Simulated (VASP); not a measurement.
# GaN (Fm-3m) in VASP: further runs

GaN is run at these levels: LDA, PBE; tasks: G0W0 quasiparticle levels.

All numbers are computed with VASP 6.6.1; they aren't measurements. Logs are shortened: lines on timing, memory, paths and dates and some standing lists are left out, and cuts for length are marked.

## (1) The cell of the first run

It takes space group Fm-3m (No. 225, cubic). Conventional cell: a = 4.217 Å, b = 4.217 Å, c = 4.217 Å, α = 90.00°, β = 90.00°, γ = 90.00°. Within 2.8 Å of Ga (site symmetry m-3m) lie 6 N at 2.11 Å. N (site symmetry m-3m) has 6 Ga at 2.11 Å within 2.8 Å.

## (2) G0W0 quasiparticle levels, LDA

Contents of POSCAR:

```
GaN
1.0
    0.0000000000      2.1085153689      2.1085153689
    2.1085153689      0.0000000000      2.1085153689
    2.1085153689      2.1085153689      0.0000000000
Ga N
1 1
Direct
    0.5000000000      0.5000000000      0.5000000000
    0.0000000000      0.0000000000      0.0000000000
```

Contents of INCAR.step1:

```
SYSTEM = GaN
PREC = Accurate
ENCUT = 500
EDIFF = 1E-8
ISMEAR = 0
SIGMA = 0.01
LREAL = .False.
LASPH = .True.
NELM = 80
ALGO = Normal
LWAVE = .True.
LCHARG = .False.
```

Contents of INCAR.step2:

```
SYSTEM = GaN
PREC = Accurate
ENCUT = 500
EDIFF = 1E-8
ISMEAR = 0
SIGMA = 0.01
LREAL = .False.
LASPH = .True.
NELM = 1
ALGO = Exact
LWAVE = .True.
LCHARG = .False.
NBANDS = 69
LOPTICS = .True.
ISTART = 1
```

Contents of INCAR.step3:

```
SYSTEM = GaN
PREC = Accurate
ENCUT = 500
EDIFF = 1E-8
ISMEAR = 0
SIGMA = 0.01
LREAL = .False.
LASPH = .True.
ALGO = EVGW0
LWAVE = .False.
LCHARG = .False.
NELMGW = 1
NBANDS = 69
ENCUTGW = 80.0
NOMEGA = 48
PRECFOCK = Fast
ISTART = 1
NBANDSGW = 17
```

Contents of KPOINTS:

```
regular mesh
0
Gamma
  4 4 4
  0 0 0
```

Potentials or basis: VASP PAW LDA potentials, release 64 (Ga_d_GW, N_GW).

On the command line:

```bash
$ cat potpaw_LDA.64/Ga_d_GW/POTCAR potpaw_LDA.64/N_GW/POTCAR > POTCAR
$ cp INCAR.step1 INCAR
$ mpirun -np 1 vasp_std > vasp.out
$ cp INCAR.step2 INCAR
$ mpirun -np 1 vasp_std > vasp.out
$ cp INCAR.step3 INCAR
$ mpirun -np 1 vasp_std > vasp.out
```

OUTCAR:

```text
SYSTEM = GaN
   PREC = Accurate
   ENCUT = 500
   EDIFF = 1E-8
   ISMEAR = 0
   LREAL = .False.
   LASPH = .True.
   NELMGW = 1
   ENCUTGW = 80.0
   PRECFOCK = Fast
   ISTART = 1

 ion  position               nearest neighbor table
   1  0.500  0.500  0.500-   2 2.11   2 2.11   2 2.11   2 2.11   2 2.11   2 2.11
   2  0.000  0.000  0.000-   1 2.11   1 2.11   1 2.11   1 2.11   1 2.11   1 2.11

  LATTYP: Found a face centered cubic cell.
 ALAT       =     4.2170307378

  Lattice vectors:

 A1 = (   0.0000000000,   2.1085153689,   2.1085153689)
 A2 = (   2.1085153689,   0.0000000000,   2.1085153689)
 A3 = (   2.1085153689,   2.1085153689,   0.0000000000)

Analysis of symmetry for initial positions (statically):
=====================================================================
 Subroutine PRICEL returns:
 Original cell was already a primitive cell.

 Routine SETGRP: Setting up the symmetry group for a
 face centered cubic supercell.

 Subroutine GETGRP returns: Found 48 space group operations
 (whereof 48 operations were pure point group operations)
 out of a pool of 48 trial point group operations.

The static configuration has the point symmetry O_h .

Analysis of symmetry for dynamics (positions and initial velocities):
=====================================================================
 Subroutine PRICEL returns:
 Original cell was already a primitive cell.

 Routine SETGRP: Setting up the symmetry group for a
 face centered cubic supercell.

 Subroutine GETGRP returns: Found 48 space group operations
 (whereof 48 operations were pure point group operations)
 out of a pool of 48 trial point group operations.

The dynamic configuration has the point symmetry O_h .

 Subroutine INISYM returns: Found 48 space group operations
 (whereof 48 operations are pure point group operations),
 and found     1 'primitive' translations

----------------------------------------------------------------------------------------

                                     Primitive cell

  volume of cell :      18.7482

  direct lattice vectors                    reciprocal lattice vectors
     0.000000000  2.108515369  2.108515369    -0.237133676  0.237133676  0.237133676
     2.108515369  0.000000000  2.108515369     0.237133676 -0.237133676  0.237133676
     2.108515369  2.108515369  0.000000000     0.237133676  0.237133676 -0.237133676

[... 47 lines left out ...]
 -0.250000  0.500000  0.250000      6.000000
   k-points           NKPTS =      8   k-points in BZ     NKDIM =     64   number of bands    NBANDS=     69
   number of dos      NEDOS =    301   number of ions     NIONS =      2
   total plane-waves  NPLWV =  13824
   dimension x,y,z NGX =    24 NGY =   24 NGZ =   24
   dimension x,y,z NGXF=    48 NGYF=   48 NGZF=   48
   ions per type =               1   1
   NGX,Y,Z   is equivalent  to a cutoff of  13.38, 13.38, 13.38 a.u.
   NGXF,Y,Z  is equivalent  to a cutoff of  26.76, 26.76, 26.76 a.u.
 SYSTEM =  GaN
   PREC   = accura    normal or accurate (medium, high low for compatibility)
   ISTART =      1    job   : 0-new  1-cont  2-samecut
   ICHARG =      0    charge: 1-file 2-atom 10-const
   ISPIN  =      1    spin polarized calculation?
   LNONCOLLINEAR =      F non collinear calculations
   LSORBIT =      F    spin-orbit coupling
   LASPH  =      T    aspherical Exc in radial PAW
   ENCUT  =  500.0 eV  36.75 Ry    6.06 a.u.   5.44  5.44  5.44*2*pi/ulx,y,z
   NELM   =     60;   NELMIN=  2; NELMDL=  0     # of ELM steps
   EDIFF  = 0.1E-07   stopping-criterion for ELM
   LREAL  =      F    real-space projection
   EDIFFG = 0.1E-06   stopping-criterion for IOM
   NSW    =      0    number of steps for IOM
   IBRION =     -1    ionic relax: 0-MD 1-quasi-New 2-CG
   NFREE  =      0    steps in history (QN), initial steepest desc. (CG)
   ISIF   =      0    stress and relaxation
   ISYM   =      3    0-nonsym 1-usesym 2-fastsym
   POTIM  = 0.5000    time-step for ionic-motion
   TEBEG  =    0.0;   TEEND  =   0.0 temperature during run
   PSTRESS=    0.0 pullay stress
   NELECT =      18.0000    total number of electrons
   NUPDOWN=      -1.0000    fix difference up-down
   EMIN   =  10.00;   EMAX   =-10.00  energy-range for DOS
   EFERMI =   0.00;   METHOD = LEGACY
   ISMEAR =     0;   SIGMA  =   0.01  broadening in eV -4-tet -1-fermi 0-gaus
   EFERMI_NEDOS =   21; number of points for ismear=-14 and -15
   IALGO  =     38    algorithm
   IMIX   =      4    mixing-type and parameters
     AMIX     =   0.40;   BMIX     =  1.00
     AMIX_MAG =   1.60;   BMIX_MAG =  1.00
  volume/ion in A,a.u.               =       9.37        63.26
  Fermi-wavevector in a.u.,A,eV,Ry     =   1.615024  3.051952 35.488097  2.608302
  Thomas-Fermi vector in A             =   2.709838
   LORBIT       =      0    0 simple, 1 ext, 2 COOP (PROOUT), +10 PAW based schemes
   GGA     = CA    functional components
   LHFCALC =     T    Hartree Fock is set to
   PRECFOCK=fast      Normal, Fast or Accurate (Low or Medium for compatibility)
   ENCUT4O =  -1.0   cutoff for four orbital integrals eV
   NKREDX  =     1    reduce k-point grid by
   NKREDY  =     1    reduce k-point grid by
   NKREDZ  =     1    reduce k-point grid by
   AEXX    =    1.0000 exact exchange contribution
   HFSCREEN=    0.0000 screening length (either q_TF or 0.3 A-1)
   HFSCREENC=   0.0000 screening length for correlation (either q_TF or 0.3 A-1)
   ENCUTFOCK=  -1.0 apply spherical cutoff to Coloumb kernel
   IVDW    =     0    specifies the selected vdW correction
   LEPSILON=     F    determine dielectric tensor
   LRPA    =     F    only Hartree local field effects (RPA)
   LRPAFORCE           =     F    calculate RPA forces
   ENCUTGW             =  80.0    cutoff for response function in eV
   ENCUTGWSOFT         =  64.0    soft cutoff for Coulomb kernel in GW response function in eV
   ENCUTLF             =  -1.0    cutoff for local field effects
   NELMGW              =     1    number of iterations in solving QP/BSE equation
   NELMHF              =     1    number of iterations in the inner HF iteration
   NKREDLFX            =     1    NKREDLFY  =   1   NKREDLFZ  =   1
 non-spin polarized calculation
 Gauss-broadening in eV      SIGMA  =   0.01
  energy-cutoff  :      500.00
  volume of cell :       18.75
 maximum number of plane-waves:       531
 NGX is ok and might be reduce to    24
  NGX = 12; NGY = 12; NGZ = 12
   NGX = 11   NGY = 11   NGZ = 11
 maximum number of plane-waves:        34
 NGX is ok and might be reduce to    10

 QP shifts <psi_nk| G(iteration)W_0 |psi_nk>: iteration 1
 for sc-GW calculations column KS-energies equals QP-energies in previous step
 and V_xc(KS)=  KS-energies - (<T + V_ion + V_H > + <T+V_H+V_ion>^1  + <V_x>^1)

 k-point   1 :       0.0000    0.0000    0.0000
  band No.  KS-energies  QP-energies   sigma(KS)   V_xc(KS)     V^pw_x(r,r')   Z            occupation Imag(sigma)

      1      -9.6906     -10.4307     -15.5951     -14.5560     -24.1874       0.7122       2.0000       1.3954
      2      -6.6885      -9.9510     -26.2408     -21.8099     -34.9189       0.7363       2.0000       0.2522
      3      -6.6885      -9.9510     -26.2408     -21.8099     -34.9189       0.7363       2.0000       0.2522
      4      -6.6885      -9.9510     -26.2408     -21.8099     -34.9189       0.7363       2.0000       0.2522
      5      -6.5873      -9.9583     -26.5762     -22.0059     -35.4103       0.7376       2.0000       0.3026
      6      -6.5873      -9.9583     -26.5762     -22.0059     -35.4103       0.7376       2.0000       0.3026
[... 143 lines left out ...]
      3      -6.6806      -9.9102     -26.0982     -21.7129     -34.7599       0.7364       2.0000       0.2616
      4      -6.6596      -9.9500     -26.3413     -21.8635     -35.2012       0.7348       2.0000       0.3249
      5      -6.3998      -9.7206     -26.6313     -22.1350     -35.3457       0.7386       2.0000       0.2467
      6      -3.5365      -5.2771     -21.8636     -19.5154     -29.8414       0.7412       2.0000       0.6021
[... 9 lines left out ...]
     16      34.7766      36.1690     -13.1499     -14.8060      -5.9374       0.8408       0.0000      -1.4424
     17      37.1124      38.7359     -12.8491     -14.8254      -4.6706       0.8215       0.0000      -1.8737
```

OUTCAR.step2:

```text
SYSTEM = GaN
   PREC = Accurate
   ENCUT = 500
   EDIFF = 1E-8
[... 729 lines left out ...]
  --------------------------------------------------------------------------------------------------------------
     0.00000    13.03076    13.03076    13.03076    -0.00000    -0.00000     0.00000
     1.62246    14.76427    14.76427    14.76427    -0.00000    -0.00000     0.00000
     3.24492    19.52890    19.52890    19.52890    -0.00000    -0.00000     0.00000
     4.86738    23.76553    23.76553    23.76553    -0.00000    -0.00000     0.00000
     6.48984    -7.94929    -7.94929    -7.94929     0.00000     0.00000    -0.00000
     8.11230    -4.25354    -4.25354    -4.25354     0.00000     0.00000    -0.00000
[... 92 lines left out ...]
   159.00105     0.95503     0.95503     0.95503     0.00000     0.00000    -0.00000
   160.62351     0.95612     0.95612     0.95612     0.00000     0.00000    -0.00000
```

Run time: 22 s. Hardware: 1 thread of Intel Xeon 6975P-C (Granite Rapids), shared host; peak memory 0.17 GiB.

Results:

```
Band gap on the k mesh, mean-field level : 0.54 eV, indirect (least direct gap 2.88 eV)
Quasiparticle gap                        : 1.55 eV
Least direct quasiparticle gap           : 3.65 eV
```

Mean-field levels at points of the mesh, in eV from the valence-band top:
| k point | band 7 | band 8 | band 9 | band 10 | band 11 | band 12 |
| --- | --- | --- | --- | --- | --- | --- |
| (0.00, 0.00, 0.00) | -0.36 | -0.36 | -0.36 | 2.52 | 14.67 | 14.67 |
| (0.50, 0.00, 0.00) | -8.28 | 0.00 | 0.00 | 4.80 | 9.01 | 9.01 |
| (0.50, 0.50, 0.00) | -7.11 | -2.95 | -2.95 | 0.54 | 7.83 | 12.01 |

Caveat: the k points lie up to 0.65 Å⁻¹ apart; screening cutoff and mesh are small and nothing is extrapolated, so the quasiparticle values aren't converged. A k mesh can miss the band edges.

## (3) G0W0 quasiparticle levels, PBE

POSCAR is that of step 2.

Contents of INCAR.step1:

```
SYSTEM = GaN
  ALGO = Normal
  EDIFF = 1E-8
  ENCUT = 500
  GGA = PE
  ISMEAR = 0
  LASPH = .True.
  LCHARG = .False.
  LREAL = .False.
  LWAVE = .True.
  NELM = 60
  PREC = Accurate
  SIGMA = 0.01
```

Contents of INCAR.step2:

```
SYSTEM = GaN
  ALGO = Exact
  EDIFF = 1E-8
  ENCUT = 500
  GGA = PE
  ISMEAR = 0
  ISTART = 1
  LASPH = .True.
  LCHARG = .False.
  LOPTICS = .True.
  LREAL = .False.
  LWAVE = .True.
  NBANDS = 69
  NELM = 1
  PREC = Accurate
  SIGMA = 0.01
```

Contents of INCAR.step3:

```
SYSTEM = GaN
  ALGO = EVGW0
  EDIFF = 1E-8
  ENCUT = 500
  ENCUTGW = 80.0
  GGA = PE
  ISMEAR = 0
  ISTART = 1
  LASPH = .True.
  LCHARG = .False.
  LREAL = .False.
  LWAVE = .False.
  NBANDS = 69
  NBANDSGW = 17
  NELMGW = 1
  NOMEGA = 48
  PREC = Accurate
  PRECFOCK = Fast
  SIGMA = 0.01
```

Contents of KPOINTS:

```
k-points
0
Gamma
  4 4 4
  0 0 0
```

Potentials or basis: VASP PAW PBE potentials, release 64 (Ga_d_GW, N_GW).

On the command line:

```bash
$ cat potpaw_PBE.64/Ga_d_GW/POTCAR potpaw_PBE.64/N_GW/POTCAR > POTCAR
$ cp INCAR.step1 INCAR
$ mpirun -np 1 vasp_std > vasp.out
$ cp INCAR.step2 INCAR
$ mpirun -np 1 vasp_std > vasp.out
$ cp INCAR.step3 INCAR
$ mpirun -np 1 vasp_std > vasp.out
```

OUTCAR:

```text
SYSTEM = GaN
   EDIFF = 1E-8
   ENCUT = 500
   ENCUTGW = 80.0
   GGA = PE
   ISMEAR = 0
   ISTART = 1
   LASPH = .True.
   LREAL = .False.
   NELMGW = 1
   PREC = Accurate
   PRECFOCK = Fast

 ion  position               nearest neighbor table
   1  0.500  0.500  0.500-   2 2.11   2 2.11   2 2.11   2 2.11   2 2.11   2 2.11
   2  0.000  0.000  0.000-   1 2.11   1 2.11   1 2.11   1 2.11   1 2.11   1 2.11

  LATTYP: Found a face centered cubic cell.
 ALAT       =     4.2170307378

  Lattice vectors:

 A1 = (   0.0000000000,   2.1085153689,   2.1085153689)
 A2 = (   2.1085153689,   0.0000000000,   2.1085153689)
 A3 = (   2.1085153689,   2.1085153689,   0.0000000000)

Analysis of symmetry for initial positions (statically):
=====================================================================
 Subroutine PRICEL returns:
[... 128 lines left out ...]
  Fermi-wavevector in a.u.,A,eV,Ry     =   1.615024  3.051952 35.488097  2.608302
  Thomas-Fermi vector in A             =   2.709838
   LORBIT       =      0    0 simple, 1 ext, 2 COOP (PROOUT), +10 PAW based schemes
   GGA     = PE    functional components
   LHFCALC =     T    Hartree Fock is set to
   PRECFOCK=fast      Normal, Fast or Accurate (Low or Medium for compatibility)
   ENCUT4O =  -1.0   cutoff for four orbital integrals eV
   NKREDX  =     1    reduce k-point grid by
   NKREDY  =     1    reduce k-point grid by
   NKREDZ  =     1    reduce k-point grid by
   AEXX    =    1.0000 exact exchange contribution
   HFSCREEN=    0.0000 screening length (either q_TF or 0.3 A-1)
   HFSCREENC=   0.0000 screening length for correlation (either q_TF or 0.3 A-1)
   ENCUTFOCK=  -1.0 apply spherical cutoff to Coloumb kernel
   IVDW    =     0    specifies the selected vdW correction
   LEPSILON=     F    determine dielectric tensor
   LRPA    =     F    only Hartree local field effects (RPA)
   LRPAFORCE           =     F    calculate RPA forces
   ENCUTGW             =  80.0    cutoff for response function in eV
   ENCUTGWSOFT         =  64.0    soft cutoff for Coulomb kernel in GW response function in eV
   ENCUTLF             =  -1.0    cutoff for local field effects
   NELMGW              =     1    number of iterations in solving QP/BSE equation
   NELMHF              =     1    number of iterations in the inner HF iteration
   NKREDLFX            =     1    NKREDLFY  =   1   NKREDLFZ  =   1
 non-spin polarized calculation
 Gauss-broadening in eV      SIGMA  =   0.01
  energy-cutoff  :      500.00
  volume of cell :       18.75
 maximum number of plane-waves:       531
 NGX is ok and might be reduce to    24
  NGX = 12; NGY = 12; NGZ = 12
   NGX = 11   NGY = 11   NGZ = 11
 maximum number of plane-waves:        34
 NGX is ok and might be reduce to    10

 QP shifts <psi_nk| G(iteration)W_0 |psi_nk>: iteration 1
 for sc-GW calculations column KS-energies equals QP-energies in previous step
 and V_xc(KS)=  KS-energies - (<T + V_ion + V_H > + <T+V_H+V_ion>^1  + <V_x>^1)

 k-point   1 :       0.0000    0.0000    0.0000
  band No.  KS-energies  QP-energies   sigma(KS)   V_xc(KS)     V^pw_x(r,r')   Z            occupation Imag(sigma)

      1      -9.5544     -10.4168     -15.7338     -14.5245     -24.3765       0.7131       2.0000       1.3893
      2      -6.3393      -9.8074     -26.3476     -21.6467     -34.9668       0.7378       2.0000       0.2514
      3      -6.3393      -9.8074     -26.3476     -21.6467     -34.9668       0.7378       2.0000       0.2514
      4      -6.3393      -9.8074     -26.3476     -21.6467     -34.9668       0.7378       2.0000       0.2514
      5      -6.2413      -9.8109     -26.6825     -21.8506     -35.4549       0.7388       2.0000       0.2998
      6      -6.2413      -9.8109     -26.6825     -21.8506     -35.4549       0.7388       2.0000       0.2998
[... 143 lines left out ...]
      3      -6.3318      -9.7684     -26.2038     -21.5467     -34.8067       0.7379       2.0000       0.2606
      4      -6.3150      -9.8052     -26.4441     -21.7032     -35.2414       0.7362       2.0000       0.3222
      5      -6.0538      -9.5723     -26.7355     -21.9805     -35.3906       0.7400       2.0000       0.2461
      6      -3.4507      -5.3057     -22.3336     -19.8340     -30.3625       0.7421       2.0000       0.5845
[... 9 lines left out ...]
     16      35.0817      36.2002     -13.0907     -14.4328      -5.9185       0.8334       0.0000      -1.4229
     17      37.5524      38.8075     -12.7718     -14.2965      -4.6380       0.8232       0.0000      -1.8653
```

OUTCAR.step1:

```text
SYSTEM = GaN
   EDIFF = 1E-8
   ENCUT = 500
   GGA = PE
   ISMEAR = 0
   LASPH = .True.
   LREAL = .False.
[... 330 lines left out ...]
      2.10852      2.10852      2.10852         0.000000     -0.000000      0.000000
      0.00000      0.00000      0.00000         0.000000      0.000000      0.000000
 -----------------------------------------------------------------------------------
    total drift:                                0.000000     -0.000000      0.000000

  FREE ENERGIE OF THE ION-ELECTRON SYSTEM (eV)
  ---------------------------------------------------
  free  energy   TOTEN  =       -11.0528747440 eV

  energy  without entropy=      -11.0528747440  energy(sigma->0) =      -11.05287474
```

Run time: 71 s. Hardware: 1 thread of Intel Xeon 8259CL, shared host; peak memory 0.18 GiB.

Results:

* Band gap on the k mesh, mean-field level: 0.72 eV, indirect (least direct gap 2.80 eV)
* Quasiparticle gap: 1.53 eV
* Least direct quasiparticle gap: 3.64 eV

Caveat: the k points lie up to 0.65 Å⁻¹ apart; screening cutoff and mesh are small and nothing is extrapolated, so the quasiparticle values aren't converged. A k mesh can miss the band edges.

Follow-up:

There is a warning in the output of the VASP runs behind these results:

```
Automatic setting of frequency mesh for GW failed. Frequency mesh
properly not suitable for determining QP energies. Consider
increasing number of kpoints.
```

The frequency grid is too coarse. The warning speaks of k-points, but it appears when OMEGAMAX/NOMEGA is more than about half the Kohn–Sham gap, and a denser frequency grid ends it on the same k mesh.

The runs in the next table were repeated with the change shown and all else as before, and then once more to test whether that is enough. The warning no longer appears.

| run | change | quantity | first run | second run | third run |
| --- | --- | --- | --- | --- | --- |
| GaN, LDA, 4×4×4 mesh | NOMEGA 48 → 128, OMEGAMAX default → 30, then NOMEGA 224 | quasiparticle gap (eV) | 1.55 | 1.57 | 1.56 |
| GaN, PBE, 4×4×4 mesh | NOMEGA 48 → 96, OMEGAMAX default → 30, then NOMEGA 192 | quasiparticle gap (eV) | 1.53 | 1.55 | 1.53 |

The first change moves the values by up to 0.02 eV, and the next by up to 0.02 eV, which is a guide to the uncertainty that this setting still leaves. The k mesh, the bands and the response cutoff are unchanged, so this says nothing about their convergence.

All runs used VASP 6.6.1, the later ones in a build with local bug fixes that don't change this comparison. The second runs took 25 s to 34 s each on one core of an Intel Xeon, on a shared host.
